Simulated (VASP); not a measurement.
# GaN: the band gap, functional by functional, part 2 of 3

Aim: the gap of GaN on one structure at many levels of theory. The starting structure is a measured crystal structure from the Crystallography Open Database. Cell and atoms stay as given. Meshes and data sets differ where the inputs say so.

VASP 6.6.1.

Results so far: LDA 1.913 eV; PBE 1.897 eV; r2SCAN 2.298 eV.

The database entry behind the starting cell has ideal inner coordinates that were not refined, so it need not match the best structure at ambient conditions.

### 5. Bands with TB-mBJ

Level of this step: TB-mBJ; plane waves and PAW (Ga_d, N) (VASP).

TB-mBJ is a local potential fitted to gaps: it costs far less than a hybrid but gives no energy. Its energies, forces and stress mean nothing.

Input file INCAR:

```
SYSTEM = GaN
PREC = Accurate
ENCUT = 460
EDIFF = 1E-06
NELM = 150
ISMEAR = 0
SIGMA = 0.03
LREAL = .FALSE.
ALGO = Normal
METAGGA = MBJ
LASPH = .TRUE.
NBANDS = 32
LORBIT = 11
LWAVE = .FALSE.
LCHARG = .FALSE.
KPAR = 8
```

Input file POSCAR:

```
GaN
1.0
    3.1900000000      0.0000000000      0.0000000000
   -1.5950000000      2.7626210381      0.0000000000
    0.0000000000      0.0000000000      5.1890000000
Ga N
2 2
Direct
    0.3333333333      0.6666666667      0.5000000000
    0.6666666667      0.3333333333      0.0000000000
    0.3333333333      0.6666666667      0.8750000000
    0.6666666667      0.3333333333      0.3750000000
```

Input file KPOINTS:

```
Automatic mesh
0
Gamma
8 8 4
0 0 0
```

Input file KPOINTS_OPT:

```
Line mode
10
Line-mode
Reciprocal
  0.00000000   0.00000000   0.00000000 GAMMA
  0.50000000   0.00000000   0.00000000 M

  0.50000000   0.00000000   0.00000000 M
  0.33333333   0.33333333   0.00000000 K

  0.33333333   0.33333333   0.00000000 K
  0.00000000   0.00000000   0.00000000 GAMMA

  0.00000000   0.00000000   0.00000000 GAMMA
  0.00000000   0.00000000   0.50000000 A

  0.00000000   0.00000000   0.50000000 A
  0.50000000   0.00000000   0.50000000 L

  0.50000000   0.00000000   0.50000000 L
  0.33333333   0.33333333   0.50000000 H

  0.33333333   0.33333333   0.50000000 H
  0.00000000   0.00000000   0.50000000 A

  0.50000000   0.00000000   0.50000000 L
  0.50000000   0.00000000   0.00000000 M

  0.33333333   0.33333333   0.00000000 K
  0.33333333   0.33333333   0.50000000 H
```

The projector-augmented-wave data sets are Ga_d and N (PBE family, release 64).

Run with:

```bash
$ mpirun -np 8 vasp_std
```

The log of the run:

```text
[banner, memory and clock lines left out]
running    8 mpi-ranks, on    1 nodes
[...]
[... a notice as in an earlier step ...]

 [... a notice as in an earlier step ...]

 LDA part: xc-table for (None), standard interpolation
 POSCAR, INCAR and KPOINTS ok, starting setup
[...]
entering main loop
       N       E                     dE             d eps       ncg     rms          rms(c)
DAV:   1     0.511699884286E+03    0.51170E+03   -0.15094E+04  2352   0.191E+03
DAV:   2     0.244127123045E+03   -0.26757E+03   -0.24307E+03  1960   0.445E+02
DAV:   3     0.205834363323E+03   -0.38293E+02   -0.37678E+02  2256   0.122E+02
DAV:   4     0.204673367887E+03   -0.11610E+01   -0.11598E+01  2224   0.239E+01
[...]
DAV:   8     0.211434940977E+03    0.24145E+01   -0.44569E+00  2400   0.220E+01    0.822E+00
DAV:   9     0.211918237618E+03    0.48330E+00   -0.89841E+00  2080   0.165E+01    0.485E+00
DAV:  10     0.213165315634E+03    0.12471E+01   -0.35863E+00  2408   0.221E+01    0.985E-01
[... 130 further cycles ...]
[...]
1 F= 0.22294514E+03 E0= 0.22294514E+03  d E =-.942097E-28
 Start KPOINTS_OPT (optional k-point list driver)
k-point batch [1-30\90]
       N       E                     dE             ncg
DAV:   1     0.103972636390E+05   -0.17244E+05     2408
DAV:   2     0.125418121534E+04   -0.91431E+04     1920
DAV:   3     0.508047073821E+02   -0.12034E+04     2456
[... 3 lines left out ...]
DAV:   7     0.926603579652E+01   -0.65782E-03     2664
DAV:   8     0.926601675775E+01   -0.19039E-04     2552
DAV:   9     0.926601649637E+01   -0.26138E-06     1600
[...]
k-point batch [61-90\90]
       N       E                     dE             ncg
DAV:   1     0.104405961751E+05   -0.27307E+05     2424
DAV:   2     0.119136956267E+04   -0.92492E+04     1920
DAV:   3    -0.112204365375E+02   -0.12026E+04     2432
[... 3 lines left out ...]
DAV:   7    -0.531009687121E+02   -0.64505E-03     2768
DAV:   8    -0.531009843932E+02   -0.15681E-04     2440
DAV:   9    -0.531009846409E+02   -0.24775E-06     1696
```

Wall time 2.2 min (8 MPI ranks of Intel Xeon Platinum 8375C at 2.90GHz (Ice Lake), shared host); peak memory 1.8 GiB.

OUTCAR, selected parts (step 5):

```text
  Total     -285.9820542   -285.9820542   -293.6047215      0.0000000      0.0000000      0.0000000
  in kB   -10019.6763904 -10019.6763906 -10286.7444085      0.0000000      0.0000000      0.0000000
  external PRESSURE =  -10108.6990632 kB  Pullay stress =       0.0000000 kB

 POSITION                                       TOTAL-FORCE (eV/Angst)
 -----------------------------------------------------------------------------------
     -0.00000      1.84175      2.59450        -0.000000      0.000000     -0.845228
      1.59500      0.92087      0.00000         0.000000      0.000000     -0.845228
     -0.00000      1.84175      4.54038        -0.000000      0.000000      0.845228
      1.59500      0.92087      1.94588         0.000000     -0.000000      0.845228
 -----------------------------------------------------------------------------------
    total drift:                               -0.000003     -0.000005     -1.851839

  FREE ENERGIE OF THE ION-ELECTRON SYSTEM (eV)
  ---------------------------------------------------
  free  energy   TOTEN  =       222.9451385485 eV

  energy  without entropy=      222.9451385485  energy(sigma->0) =      222.94513855

[... 2 parts as in an earlier step ...]

[... 1 further part left out ...]
[key lines of the parts left out:]
E-fermi :   9.0793
```

The log as kept lacks single lines of electronic cycles.

The electronic loop didn't reach EDIFF within its 150 cycles (NELM).

### 6. Bands with LDA + spin-orbit coupling

Spin-orbit coupling is switched on in this step.

Input file INCAR:

```
SYSTEM = GaN
PREC = Accurate
ENCUT = 460
EDIFF = 1E-06
NELM = 100
ISMEAR = 0
SIGMA = 0.03
LREAL = .FALSE.
ALGO = Normal
GGA = CA
LNONCOLLINEAR = .TRUE.
MAGMOM = 0 0 0 0 0 0 0 0 0 0 0 0
NBANDS = 48
GGA_COMPAT = .FALSE.
LASPH = .TRUE.
LSORBIT = .TRUE.
LORBIT = 11
LWAVE = .FALSE.
LCHARG = .FALSE.
KPAR = 8
```

POSCAR is that of step 5.

KPOINTS is that of step 5.

KPOINTS_OPT is that of step 5.

The projector-augmented-wave data sets are Ga_d and N (LDA family, release 64).

Run with:

```bash
$ mpirun -np 8 vasp_ncl
```

The log of the run:

```text
[banner, memory and clock lines left out]
running    8 mpi-ranks, on    1 nodes
[...]
[... a notice as in an earlier step ...]

 LDA part: xc-table for (Slater(with rela. corr.)+CA(PZ))
 , standard interpolation
 POSCAR, INCAR and KPOINTS ok, starting setup
[...]
entering main loop
       N       E                     dE             d eps       ncg     rms          rms(c)
DAV:   1     0.379226530180E+03    0.37923E+03   -0.14905E+04  4384   0.260E+03
DAV:   2     0.434480426973E+02   -0.33578E+03   -0.31416E+03  3904   0.678E+02
DAV:   3    -0.267507304842E+02   -0.70199E+02   -0.68275E+02  4432   0.206E+02
DAV:   4    -0.318000902068E+02   -0.50494E+01   -0.50017E+01  4920   0.586E+01
[...]
DAV:  13    -0.279016891746E+02   -0.37731E-05   -0.78094E-05  4240   0.869E-02    0.265E-02
DAV:  14    -0.279016858083E+02    0.33663E-05   -0.20078E-05  5176   0.557E-02    0.561E-03
DAV:  15    -0.279016853136E+02    0.49470E-06   -0.33644E-06  4720   0.302E-02
   1 F= -.27901685E+02 E0= -.27901685E+02  d E =-.817254E-22  mag=    -0.0000     0.0000     0.0000
 Start KPOINTS_OPT (optional k-point list driver)
k-point batch [1-40\90]
       N       E                     dE             ncg
DAV:   1     0.887324456839E+04   -0.17369E+05     4504
DAV:   2    -0.417318823476E+04   -0.13046E+05     3896
DAV:   3    -0.678477144124E+04   -0.26116E+04     4528
DAV:   4    -0.696112750044E+04   -0.17636E+03     4664
[...]
DAV:   8    -0.696708880942E+04   -0.65325E-04     5120
DAV:   9    -0.696708881082E+04   -0.13935E-05     3184
DAV:  10    -0.696708881100E+04   -0.18524E-06     2896
[...]
k-point batch [81-90\90]
       N       E                     dE             ncg
DAV:   1     0.373314441882E+05   -0.12145E+05     1104
DAV:   2     0.340662852546E+05   -0.32652E+04      960
DAV:   3     0.334152874175E+05   -0.65100E+03     1072
[... 3 lines left out ...]
DAV:   7     0.333704685503E+05   -0.89262E-03     1136
DAV:   8     0.333704685389E+05   -0.11361E-04     1368
DAV:   9     0.333704685388E+05   -0.13183E-06      688
```

The job ended after 57 s (8 MPI ranks; peak memory 2.6 GiB).

Parts of OUTCAR (step 6):

```text
  Total       -1.7431609     -1.7431609     -1.2932094      0.0000000      0.0000000      0.0000000
  in kB      -61.0734412    -61.0734412    -45.3089265      0.0000000      0.0000000      0.0000000
  external PRESSURE =     -55.8186030 kB  Pullay stress =       0.0000000 kB

 POSITION                                       TOTAL-FORCE (eV/Angst)
 -----------------------------------------------------------------------------------
     -0.00000      1.84175      2.59450        -0.000000      0.000000     -0.111986
      1.59500      0.92087      0.00000         0.000000     -0.000000     -0.111986
     -0.00000      1.84175      4.54038         0.000000     -0.000000      0.111986
      1.59500      0.92087      1.94588        -0.000000      0.000000      0.111986
 -----------------------------------------------------------------------------------
    total drift:                                0.000000     -0.000000     -0.000405

  FREE ENERGIE OF THE ION-ELECTRON SYSTEM (eV)
  ---------------------------------------------------
  free  energy   TOTEN  =       -27.9016853136 eV
[... 17 lines left out ...]
    2        0.000   0.000   0.000   0.000
    3        0.000  -0.000   0.000  -0.000
    4        0.000   0.000   0.000   0.000
--------------------------------------------------
tot          0.000   0.000   0.000   0.000

 magnetization (z)
# of ion       s       p       d       tot
------------------------------------------
    1        0.000   0.000   0.000   0.000
    2        0.000  -0.000  -0.000  -0.000
    3        0.000   0.000   0.000   0.000
    4        0.000  -0.000   0.000  -0.000
--------------------------------------------------
tot          0.000  -0.000   0.000  -0.000

[... 1 part as in an earlier step ...]

[... 2 further parts left out ...]
[key lines of the parts left out:]
E-fermi :   5.2600
```

LDA + spin-orbit coupling gives a direct gap of 1.910 eV. The least gap is -0.003 eV from that of LDA.

### 7. Bands with r2SCAN + spin-orbit coupling

Edit INCAR of step 6 so:

```diff
@@ -9,3 +9,4 @@
 ALGO = Normal
-GGA = CA
+METAGGA = R2SCAN
+LASPH = .TRUE.
 LNONCOLLINEAR = .TRUE.
@@ -14,3 +15,2 @@
 GGA_COMPAT = .FALSE.
-LASPH = .TRUE.
 LSORBIT = .TRUE.
```

POSCAR is that of step 6.

KPOINTS is that of step 6.

KPOINTS_OPT is that of step 6.

Potentials, in the order of the species: Ga_d and N (PBE family, release 64).

Run with:

```bash
$ mpirun -np 8 vasp_ncl
```

The log of the run:

```text
[... set-up lines as in an earlier step ...]
 entering main loop
       N       E                     dE             d eps       ncg     rms          rms(c)
DAV:   1     0.366565715069E+03    0.36657E+03   -0.15261E+04  4392   0.268E+03
DAV:   2     0.230985078496E+02   -0.34347E+03   -0.32108E+03  3896   0.699E+02
DAV:   3    -0.482353670319E+02   -0.71334E+02   -0.69427E+02  4432   0.211E+02
DAV:   4    -0.534990828409E+02   -0.52637E+01   -0.52189E+01  4920   0.610E+01
[...]
DAV:  13    -0.438250268986E+02    0.58246E-05   -0.49890E-06  4520   0.233E-02    0.691E-03
DAV:  14    -0.438250258667E+02    0.10319E-05   -0.38217E-06  5648   0.524E-02    0.279E-03
DAV:  15    -0.438250258827E+02   -0.15983E-07   -0.10259E-06  3040   0.928E-03
   1 F= -.43825026E+02 E0= -.43825026E+02  d E =-.648546E-17  mag=    -0.0000    -0.0000     0.0000
 Start KPOINTS_OPT (optional k-point list driver)
k-point batch [1-40\90]
       N       E                     dE             ncg
DAV:   1     0.899793223877E+04   -0.17244E+05     4528
DAV:   2    -0.451939434468E+04   -0.13517E+05     3912
DAV:   3    -0.718090584522E+04   -0.26615E+04     4504
DAV:   4    -0.735706248099E+04   -0.17616E+03     4640
[...]
DAV:   8    -0.736344149122E+04   -0.63003E-04     5120
DAV:   9    -0.736344149227E+04   -0.10477E-05     3184
DAV:  10    -0.736344149243E+04   -0.15481E-06     2816
[...]
k-point batch [81-90\90]
       N       E                     dE             ncg
DAV:   1     0.373670475794E+05   -0.12110E+05     1104
DAV:   2     0.339757914587E+05   -0.33913E+04      968
DAV:   3     0.333141816142E+05   -0.66161E+03     1080
[... 3 lines left out ...]
DAV:   7     0.332694867324E+05   -0.96727E-03     1192
DAV:   8     0.332694867212E+05   -0.11176E-04     1344
DAV:   9     0.332694867210E+05   -0.17587E-06      728
```

Run time: 3.1 min. Hardware: 8 MPI ranks; peak memory 3 GiB.

OUTCAR, selected parts (step 7):

```text
  Total       -0.3833936     -0.3833936      0.0092919      0.0000000      0.0000000     -0.0000000
  in kB      -13.4325890    -13.4325890      0.3255507      0.0000000      0.0000000     -0.0000000
  external PRESSURE =      -8.8465424 kB  Pullay stress =       0.0000000 kB

 POSITION                                       TOTAL-FORCE (eV/Angst)
 -----------------------------------------------------------------------------------
     -0.00000      1.84175      2.59450         0.000000     -0.000000     -0.134775
      1.59500      0.92087      0.00000        -0.000000      0.000000     -0.134775
     -0.00000      1.84175      4.54038         0.000000      0.000000      0.134775
      1.59500      0.92087      1.94588         0.000000      0.000000      0.134775
 -----------------------------------------------------------------------------------
    total drift:                                0.000000     -0.000000     -0.049959

  FREE ENERGIE OF THE ION-ELECTRON SYSTEM (eV)
  ---------------------------------------------------
  free  energy   TOTEN  =       -43.8250258827 eV

  energy  without entropy=      -43.8250258827  energy(sigma->0) =      -43.82502588

 magnetization (x)
# of ion       s       p       d       tot
------------------------------------------
    1        0.000   0.000  -0.000  -0.000
    2        0.000  -0.000  -0.000  -0.000
    3        0.000  -0.000   0.000   0.000
    4       -0.000   0.000   0.000  -0.000
--------------------------------------------------
tot         -0.000  -0.000  -0.000  -0.000

 magnetization (y)
# of ion       s       p       d       tot
------------------------------------------
    1        0.000  -0.000   0.000  -0.000
    2        0.000   0.000  -0.000  -0.000
    3        0.000   0.000   0.000   0.000
    4        0.000   0.000   0.000   0.000
--------------------------------------------------
tot          0.000   0.000  -0.000   0.000

 magnetization (z)
# of ion       s       p       d       tot
------------------------------------------
    1        0.000   0.000   0.000   0.000
    2        0.000   0.000   0.000   0.000
    3        0.000   0.000   0.000   0.000
    4        0.000   0.000   0.000   0.000
--------------------------------------------------
tot          0.000   0.000   0.000   0.000

[... 2 parts as in an earlier step ...]

[... 1 further part left out ...]
[key lines of the parts left out:]
E-fermi :   5.2180
```

r2SCAN + spin-orbit coupling gives a direct gap of 2.295 eV. The least gap is -0.002 eV from that of r2SCAN.

### 8. Bands with TB-mBJ + spin-orbit coupling

Edit INCAR of step 7 so:

```diff
@@ -4,3 +4,3 @@
 EDIFF = 1E-06
-NELM = 100
+NELM = 150
 ISMEAR = 0
@@ -9,3 +9,3 @@
 ALGO = Normal
-METAGGA = R2SCAN
+METAGGA = MBJ
 LASPH = .TRUE.
```

POSCAR is that of step 7.

KPOINTS is that of step 7.

KPOINTS_OPT is that of step 7.

Run with:

```bash
$ mpirun -np 8 vasp_ncl
```

The log of the run:

```text
[... set-up lines as in an earlier step ...]
 entering main loop
       N       E                     dE             d eps       ncg     rms          rms(c)
DAV:   1     0.613901409656E+03    0.61390E+03   -0.14623E+04  4328   0.253E+03
DAV:   2     0.282674435400E+03   -0.33123E+03   -0.30815E+03  3904   0.655E+02
DAV:   3     0.210650826770E+03   -0.72024E+02   -0.70024E+02  4432   0.208E+02
DAV:   4     0.204818496663E+03   -0.58323E+01   -0.57795E+01  4944   0.626E+01
[...]
DAV:  50     0.213036325580E+03    0.14821E-05   -0.84269E-12  2032   0.224E-05    0.251E-06
DAV:  51     0.213036324413E+03   -0.11667E-05   -0.42082E-12  2064   0.181E-05    0.115E-06
DAV:  52     0.213036323657E+03   -0.75572E-06   -0.87360E-13  2048   0.111E-05
   1 F= 0.21303632E+03 E0= 0.21303632E+03  d E =-.581011E-16  mag=    -0.0000     0.0000     0.0000
 Start KPOINTS_OPT (optional k-point list driver)
k-point batch [1-40\90]
       N       E                     dE             ncg
DAV:   1     0.104116860382E+05   -0.15830E+05     4552
DAV:   2    -0.301115708010E+04   -0.13423E+05     3960
DAV:   3    -0.551771016960E+04   -0.25066E+04     4488
[... 3 lines left out ...]
DAV:   7    -0.567851190900E+04   -0.27718E-02     4896
DAV:   8    -0.567851195446E+04   -0.45461E-04     5288
DAV:   9    -0.567851195501E+04   -0.55740E-06     2968
[...]
k-point batch [81-90\90]
       N       E                     dE             ncg
DAV:   1     0.377047730868E+05   -0.11772E+05     1112
DAV:   2     0.343677057001E+05   -0.33371E+04      976
DAV:   3     0.337423450221E+05   -0.62536E+03     1080
[... 3 lines left out ...]
DAV:   7     0.337018023262E+05   -0.11141E-02     1120
DAV:   8     0.337018023142E+05   -0.12057E-04     1352
DAV:   9     0.337018023140E+05   -0.16146E-06      656
```

Run time: 3.2 min. Hardware: 8 MPI ranks; peak memory 3.2 GiB.

From OUTCAR (step 8):

```text
  Total     -225.9789525   -225.9789525   -225.7896091     -0.0000000      0.0000000     -0.0000000
  in kB    -7917.4058044  -7917.4058046  -7910.7719606     -0.0000000      0.0000000     -0.0000000
  external PRESSURE =   -7915.1945232 kB  Pullay stress =       0.0000000 kB

 POSITION                                       TOTAL-FORCE (eV/Angst)
 -----------------------------------------------------------------------------------
     -0.00000      1.84175      2.59450        -0.000000     -0.000000     -0.020692
      1.59500      0.92087      0.00000        -0.000000      0.000000     -0.020692
     -0.00000      1.84175      4.54038         0.000000     -0.000000      0.020692
      1.59500      0.92087      1.94588         0.000000      0.000000      0.020692
 -----------------------------------------------------------------------------------
    total drift:                                0.000000     -0.000000      0.654060

  FREE ENERGIE OF THE ION-ELECTRON SYSTEM (eV)
  ---------------------------------------------------
  free  energy   TOTEN  =       213.0363236573 eV

  energy  without entropy=      213.0363236573  energy(sigma->0) =      213.03632366

 magnetization (x)
# of ion       s       p       d       tot
------------------------------------------
    1        0.000   0.000   0.000   0.000
    2        0.000  -0.000  -0.000  -0.000
    3        0.000   0.000   0.000   0.000
    4       -0.000  -0.000   0.000  -0.000
--------------------------------------------------
tot         -0.000  -0.000   0.000  -0.000

 magnetization (y)
# of ion       s       p       d       tot
------------------------------------------
    1        0.000   0.000   0.000   0.000
    2        0.000  -0.000  -0.000  -0.000
    3        0.000   0.000   0.000   0.000
    4        0.000  -0.000   0.000  -0.000
--------------------------------------------------
tot          0.000  -0.000  -0.000  -0.000

 magnetization (z)
# of ion       s       p       d       tot
------------------------------------------
    1       -0.000   0.000   0.000  -0.000
    2       -0.000   0.000   0.000  -0.000
    3        0.000   0.000   0.000   0.000
    4        0.000   0.000   0.000   0.000
--------------------------------------------------
tot          0.000   0.000   0.000   0.000

[... 2 parts as in an earlier step ...]

[... 1 further part left out ...]
[key lines of the parts left out:]
E-fermi :   5.9098
```

TB-mBJ + spin-orbit coupling gives a direct gap of 3.080 eV.

### Going back to the run that failed

The band run in step 5 didn't reach self-consistency in the 150 steps that NELM allowed. Late in its longest cycle it stood at:

```text
DAV: 148     0.222684133366E+03    0.18003E+01   -0.89914E-01  2000   0.820E+00    0.175E+00
DAV: 149     0.222951507949E+03    0.26737E+00   -0.51375E-01  1920   0.659E+00    0.175E+00
DAV: 150     0.222945138549E+03   -0.63694E-02   -0.49977E+00  1920   0.388E+01
```

VASP says so:

```text
 -----------------------------------------------------------------------------
|                                                                             |
|           W    W    AA    RRRRR   N    N  II  N    N   GGGG   !!!           |
|           W    W   A  A   R    R  NN   N  II  NN   N  G    G  !!!           |
|           W    W  A    A  R    R  N N  N  II  N N  N  G       !!!           |
|           W WW W  AAAAAA  RRRRR   N  N N  II  N  N N  G  GGG   !            |
|           WW  WW  A    A  R   R   N   NN  II  N   NN  G    G                |
|           W    W  A    A  R    R  N    N  II  N    N   GGGG   !!!           |
|                                                                             |
|     The electronic self-consistency was not achieved in the given           |
|     number of steps (NELM). The forces and other quantities evaluated       |
|     might not be reliable so examine the results carefully. If you find     |
|     spurious results, we suggest increasing NELM, if you were close to      |
|     convergence or switching to a different ALGO or adjusting the           |
|     density mixing parameters otherwise.                                    |
|                                                                             |
 -----------------------------------------------------------------------------
```

The first run and the new tries:

| run | outcome | wall time |
| --- | --- | --- |
| first run | not converged after 150 cycles | 2.2 min |
| the same settings | not converged after 150 cycles | 2.9 min |
| more electronic steps | converged after 173 cycles | 3.3 min |

The first run was on 8 MPI ranks of Intel Xeon Platinum 8375C at 2.90GHz (Ice Lake), shared host. The new runs used another build of VASP 6.6.1, on 8 MPI ranks of AMD EPYC (Zen 3) in a virtual machine, shared host. The input that worked differs from the first in these lines:

```diff
-NELM = 150
+NELM = 400
```

Started by `mpirun -np 8 vasp_std`, it ends with:

```text
DAV: 171     0.213044493386E+03   -0.17787E-04   -0.10931E-10   960   0.523E-05    0.128E-05
DAV: 172     0.213044482740E+03   -0.10646E-04   -0.31398E-11   960   0.444E-05    0.719E-06
DAV: 173     0.213044481753E+03   -0.98725E-06   -0.82578E-12   960   0.297E-05
   1 F= 0.21304448E+03 E0= 0.21304448E+03  d E =-.222981E-21
```

Among its results: gap 3.078 eV.

(Continued in part 3 of 3.)

[Lines on the potential files, build, host, timing and source positions are cut from VASP's logs without a mark.]

[Logs are printed without paths, hosts, clocks, repeated set-up lines and the standing remarks that a program may print on its own settings, such as how far it seeks lower states.]

[Hosts, paths, dates, database ids (printed as entryN), source tags and the programs' standing remarks are cut or masked in the printed files.]
